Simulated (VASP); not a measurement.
# Bi in VASP: a series of runs, part 2 of 2

VASP 6.6.1. The steps go on from the part before.

## (3) Relaxation of cell and atoms, LDA

INCAR reads:

```
  PREC = Accurate
  ENCUT = 600
  EDIFF = 1E-7
  ISMEAR = -1
  SIGMA = 0.02
  LREAL = False
  LASPH = True
  NELM = 80
  ALGO = Normal
  ISIF = 3
  LWAVE = False
  LCHARG = False
  LDIPOL = True
  IDIPOL = 3
  DIPOL = 0.5 0.5 0.344
  GGA = CA
  IBRION = 2
  NSW = 80
  EDIFFG = -0.005
```

KPOINTS reads:

```
regular mesh
0
Gamma
  6 6 1
```

POSCAR reads:

```
Bi
1.0
    4.3503262602      0.0000000000      0.0000000000
   -2.1751631301      3.7674930561      0.0000000000
    0.0000000000      0.0000000000     27.0530695984
Bi
2
Direct
    0.3333333333      0.6666666667      0.3124841456
    0.6666666667      0.3333333333      0.3760342028
```

Potentials or basis: VASP PAW LDA potentials, release 64 (Bi_d).

Launch:

```bash
> cat potpaw_LDA.64/Bi_d/POTCAR > POTCAR
> mpirun -np 1 vasp_std > vasp.out
```

OUTCAR:

```text
PREC = Accurate
   ENCUT = 600
   EDIFF = 1E-7
   ISMEAR = -1
   LREAL = False
   LASPH = True
   NELM = 80
   ISIF = 3
   GGA = CA
   IBRION = 2
   NSW = 80
   EDIFFG = -0.005

 ion  position               nearest neighbor table
   1  0.333  0.667  0.312-   2 3.04   2 3.04   2 3.04
   2  0.667  0.333  0.376-   1 3.04   1 3.04   1 3.04

  LATTYP: Found a hexagonal cell.
 ALAT       =     4.3503262602
 C/A-ratio  =     6.2186300476

  Lattice vectors:

 A1 = (   4.3503262602,   0.0000000000,   0.0000000000)
 A2 = (  -2.1751631301,   3.7674930561,   0.0000000000)
 A3 = (   0.0000000000,   0.0000000000,  27.0530695984)

Analysis of symmetry for initial positions (statically):
=====================================================================
 Subroutine PRICEL returns:
 Original cell was already a primitive cell.

 Routine SETGRP: Setting up the symmetry group for a
 hexagonal supercell.

 Subroutine GETGRP returns: Found 12 space group operations
 (whereof  6 operations were pure point group operations)
 out of a pool of 24 trial point group operations.

The static configuration has the point symmetry C_3v.
 The point group associated with its full space group is D_3d.

Analysis of symmetry for dynamics (positions and initial velocities):
=====================================================================
 Subroutine PRICEL returns:
 Original cell was already a primitive cell.

 Routine SETGRP: Setting up the symmetry group for a
 hexagonal supercell.

 Subroutine GETGRP returns: Found 12 space group operations
 (whereof  6 operations were pure point group operations)
 out of a pool of 24 trial point group operations.

The dynamic configuration has the point symmetry C_3v.
 The point group associated with its full space group is D_3d.

 Subroutine INISYM returns: Found 12 space group operations
 (whereof  6 operations are pure point group operations),
 and found     1 'primitive' translations

----------------------------------------------------------------------------------------

                                     Primitive cell

  volume of cell :     443.3950

  direct lattice vectors                    reciprocal lattice vectors
     4.350326260  0.000000000  0.000000000     0.229867817  0.132714246  0.000000000
    -2.175163130  3.767493056  0.000000000     0.000000000  0.265428492  0.000000000
     0.000000000  0.000000000 27.053069598     0.000000000  0.000000000  0.036964382

  length of vectors
     4.350326260  4.350326260 27.053069598     0.265428492  0.265428492  0.036964382

  position of ions in fractional coordinates (direct lattice)
     0.333333333  0.666666667  0.312484146
     0.666666667  0.333333333  0.376034203

  ion indices of the primitive-cell ions
   primitive index   ion index
                 1           1
                 2           2

----------------------------------------------------------------------------------------

 KPOINTS: regular mesh

Automatic generation of k-mesh.
[... 27 lines left out ...]
  0.166667  0.166667  0.000000      6.000000
  0.333333  0.166667  0.000000     12.000000
  0.333333  0.333333  0.000000      2.000000
   k-points           NKPTS =      7   k-points in BZ     NKDIM =      7   number of bands    NBANDS=     19
   number of dos      NEDOS =    301   number of ions     NIONS =      2
   total plane-waves  NPLWV = 279936
   dimension x,y,z NGX =    36 NGY =   36 NGZ =  216
   dimension x,y,z NGXF=    72 NGYF=   72 NGZF=  432
   ions per type =               2
   NGX,Y,Z   is equivalent  to a cutoff of  13.76, 13.76, 13.27 a.u.
   NGXF,Y,Z  is equivalent  to a cutoff of  27.51, 27.51, 26.55 a.u.
 SYSTEM =  unknown system
   PREC   = accura    normal or accurate (medium, high low for compatibility)
   ISTART =      0    job   : 0-new  1-cont  2-samecut
   ICHARG =      2    charge: 1-file 2-atom 10-const
   ISPIN  =      1    spin polarized calculation?
   LNONCOLLINEAR =      F non collinear calculations
   LSORBIT =      F    spin-orbit coupling
   LASPH  =      T    aspherical Exc in radial PAW
   ENCUT  =  600.0 eV  44.10 Ry    6.64 a.u.   8.69  8.69 54.03*2*pi/ulx,y,z
   NELM   =     80;   NELMIN=  2; NELMDL= -5     # of ELM steps
   EDIFF  = 0.1E-06   stopping-criterion for ELM
   LREAL  =      F    real-space projection
   EDIFFG = -.5E-02   stopping-criterion for IOM
   NSW    =     80    number of steps for IOM
   IBRION =      2    ionic relax: 0-MD 1-quasi-New 2-CG
   NFREE  =      1    steps in history (QN), initial steepest desc. (CG)
   ISIF   =      3    stress and relaxation
   ISYM   =      2    0-nonsym 1-usesym 2-fastsym
   POTIM  = 0.5000    time-step for ionic-motion
   TEBEG  =    0.0;   TEEND  =   0.0 temperature during run
   PSTRESS=    0.0 pullay stress
   NELECT =      30.0000    total number of electrons
   NUPDOWN=      -1.0000    fix difference up-down
   EMIN   =  10.00;   EMAX   =-10.00  energy-range for DOS
   EFERMI =   0.00;   METHOD = LEGACY
   ISMEAR =    -1;   SIGMA  =   0.02  broadening in eV -4-tet -1-fermi 0-gaus
   EFERMI_NEDOS =   21; number of points for ismear=-14 and -15
   IALGO  =     38    algorithm
   IMIX   =      4    mixing-type and parameters
     AMIX     =   0.40;   BMIX     =  1.00
     AMIX_MAG =   1.60;   BMIX_MAG =  1.00
  volume/ion in A,a.u.               =     221.70      1496.09
  Fermi-wavevector in a.u.,A,eV,Ry     =   0.667091  1.260619  6.054731  0.445010
  Thomas-Fermi vector in A             =   1.741592
   LORBIT       =      0    0 simple, 1 ext, 2 COOP (PROOUT), +10 PAW based schemes
   GGA     = CA    functional components
   LHFCALC =     F    Hartree Fock is set to
   AEXX    =    0.0000 exact exchange contribution
   IVDW    =     0    specifies the selected vdW correction
   LEPSILON=     F    determine dielectric tensor
   LRPA    =     F    only Hartree local field effects (RPA)
 conjugate gradient relaxation of ions
 non-spin polarized calculation
  energy-cutoff  :      600.00
  volume of cell :      443.40
 maximum number of plane-waves:     14841
 NGX is ok and might be reduce to    36
   NGX = 17   NGY = 17   NGZ =109

--------------------------------------- Ionic step        1  -------------------------------------------

 number of electron      29.9999993 magnetization

 dipolmoment           0.000000      0.000000      0.000000 electrons x Angstroem

 Free energy of the ion-electron system (eV)
  ---------------------------------------------------
  ext. energy  EPLUGINS =         0.00000000
  ---------------------------------------------------
  free energy    TOTEN  =        -8.51377806 eV

  energy without entropy =       -8.51377797  energy(sigma->0) =       -8.51377801

------------------------ aborting loop because EDIFF is reached ----------------------------------------

  FORCE on cell =-STRESS in cart. coord.  units (eV):
  Direction    XX          YY          ZZ          XY          YZ          ZX
  --------------------------------------------------------------------------------------
  -------------------------------------------------------------------------------------
  Total       -1.3495738     -1.3495738     -0.7764331      0.0000000     -0.0000000     -0.0000000
  in kB       -4.8765915     -4.8765915     -2.8055875      0.0000000     -0.0000000     -0.0000000
  external PRESSURE =      -4.1862568 kB  Pullay stress =       0.0000000 kB
[... 135 lines left out ...]
 number of electron      30.0000005 magnetization

 dipolmoment          -0.000000     -0.000000      0.000000 electrons x Angstroem

 Free energy of the ion-electron system (eV)
  ---------------------------------------------------
  ext. energy  EPLUGINS =         0.00000000
  ---------------------------------------------------
  free energy    TOTEN  =        -8.55667410 eV

  energy without entropy =       -8.55667407  energy(sigma->0) =       -8.55667408

 E-fermi :  -2.2651     XC(G=0):  -2.1564

 val. band max:       -2.5556017752   @ k =   0.0000   0.0000   0.0000
 cond. band min:      -1.9885141304   @ k =   0.0000   0.0000   0.0000
 fundamental gap:      0.5670876449
 Fermi energy:        -2.2651112666

 k-point     1 :       0.0000    0.0000    0.0000
  band No.  band energies     occupation
      1     -25.3015      2.00000
      2     -25.3015      2.00000
      3     -25.1427      2.00000
      4     -25.1427      2.00000
      5     -25.1273      2.00000
      6     -24.9292      2.00000
[... 143 lines left out ...]
     18       0.4770      0.00000
     19       3.4740      0.00000

------------------------ aborting loop because EDIFF is reached ----------------------------------------

 vacuum level on the upper side and lower side of the slab       (xc-potential included)        -0.006        -0.006

  FORCE on cell =-STRESS in cart. coord.  units (eV):
  Direction    XX          YY          ZZ          XY          YZ          ZX
  --------------------------------------------------------------------------------------
  -------------------------------------------------------------------------------------
  Total       -0.0018315     -0.0018315     -0.0040978      0.0000000      0.0000000     -0.0000000
  in kB       -0.0070394     -0.0070394     -0.0157495      0.0000000      0.0000000     -0.0000000
  external PRESSURE =      -0.0099428 kB  Pullay stress =       0.0000000 kB
[... 17 lines left out ...]
  FREE ENERGIE OF THE ION-ELECTRON SYSTEM (eV)
  ---------------------------------------------------
  free  energy   TOTEN  =        -8.5566740983 eV

  energy  without entropy=       -8.5566740651  energy(sigma->0) =       -8.55667408

 reached required accuracy - stopping structural energy minimisation

 vacuum level on the upper side and lower side of the slab         1.752         1.752
```

OSZICAR:

```text
N       E                     dE             d eps       ncg     rms          rms(c)
DAV:   1     0.223017815716E+03    0.22302E+03   -0.13961E+04   362   0.128E+03
DAV:   2     0.925603823689E+01   -0.21376E+03   -0.21068E+03   307   0.318E+02
DAV:   3    -0.801131283531E+01   -0.17267E+02   -0.17150E+02   315   0.112E+02
[... 92 lines left out ...]
DAV:  13    -0.855667189681E+01   -0.14823E-05   -0.43423E-08   226   0.125E-03    0.179E-04
DAV:  14    -0.855667346959E+01   -0.15728E-05   -0.34351E-08   217   0.105E-03    0.108E-04
DAV:  15    -0.855667368048E+01   -0.21089E-06    0.52496E-09   202   0.316E-04    0.482E-05
DAV:  16    -0.855667402316E+01   -0.34268E-06    0.18616E-09   201   0.275E-04    0.234E-05
DAV:  17    -0.855667409830E+01   -0.75137E-07    0.61969E-09   169   0.205E-04
   5 F= -.85566741E+01 E0= -.85566741E+01  d E =-.496558E-02
```

Wall time 4.6 min (1 thread of AMD EPYC 9R45 (Zen 5), shared host); peak memory 0.44 GiB.

What came out:

* Free energy: -8.5567 eV
* Relaxed cell: a = 4.223 Å, b = 4.223 Å, c = 26.986 Å, α = 90.00°, β = 90.00°, γ = 120.00°
* Space group after relaxing (to 0.1 Å): P-3m1 (No. 164)
* Energy gained by relaxing: 21.4 meV/atom
* Ionic steps: 5

Step by step:
```csv
step,energy change (eV),largest force (eV/Å),pressure (GPa),volume (Å³)
1,0.0000,0.4453,-0.42,443.40
2,-0.0195,0.6416,0.32,407.22
3,-0.0379,0.1657,-0.01,421.40
4,-0.0420,0.0699,-0.01,418.75
5,-0.0429,0.0011,0.00,416.86
```

Final structure:
```xyz
2
Lattice="4.2234 0.0000 0.0000 -2.1117 3.6576 0.0000 0.0000 0.0000 26.9857" Properties=species:S:1:pos:R:3 pbc="T T T"
Bi    0.0000    2.4384    8.4343
Bi    2.1117    1.2192   10.1458
```

Levels at points of the mesh, in eV from the Fermi level:
```csv
k point,band 13,band 14,band 15,band 16,band 17,band 18
"(0.00, 0.00, 0.00)",-1.31,-0.29,-0.29,0.28,2.34,2.34
"(0.50, 0.00, 0.00)",-3.69,-2.20,-1.87,1.01,1.76,2.97
```

Caveat: spin-orbit coupling is left out, which moves the levels of the heavy elements.

A closer look at the VASP input:

A setting needs another look in one of the VASP runs behind these results (Bi, LDA, 6×6×1 mesh). ISIF = 3 relaxes the whole cell, including the vector across the vacuum. That length has no physical value to relax to, so the relaxed volume means nothing, and if the vacuum shrinks the periodic images begin to interact. Only the in-plane vectors should relax.

The run was repeated with this line in the INCAR, and nothing else changed:

```
LATTICE_CONSTRAINTS = .TRUE. .TRUE. .FALSE.
```

|  | first run | second run |
| --- | --- | --- |
| length of the vector across the vacuum (Å) | 26.986 | 27.053 |
| relaxed length of the first cell vector (Å) | 4.223 | 4.223 |
| relaxed length of the second cell vector (Å) | 4.223 | 4.223 |
| gap on the k mesh (eV) | 0.57 | 0.57 |

The first run's third vector and volume are artefacts of the relaxation. The in-plane vectors agree to 0.002 Å, so those stand.

Both runs used VASP 6.6.1, the later one in a build with local bug fixes that don't change this comparison. The second took 270 s on one core of an Intel Xeon 6975P-C, on a shared host.
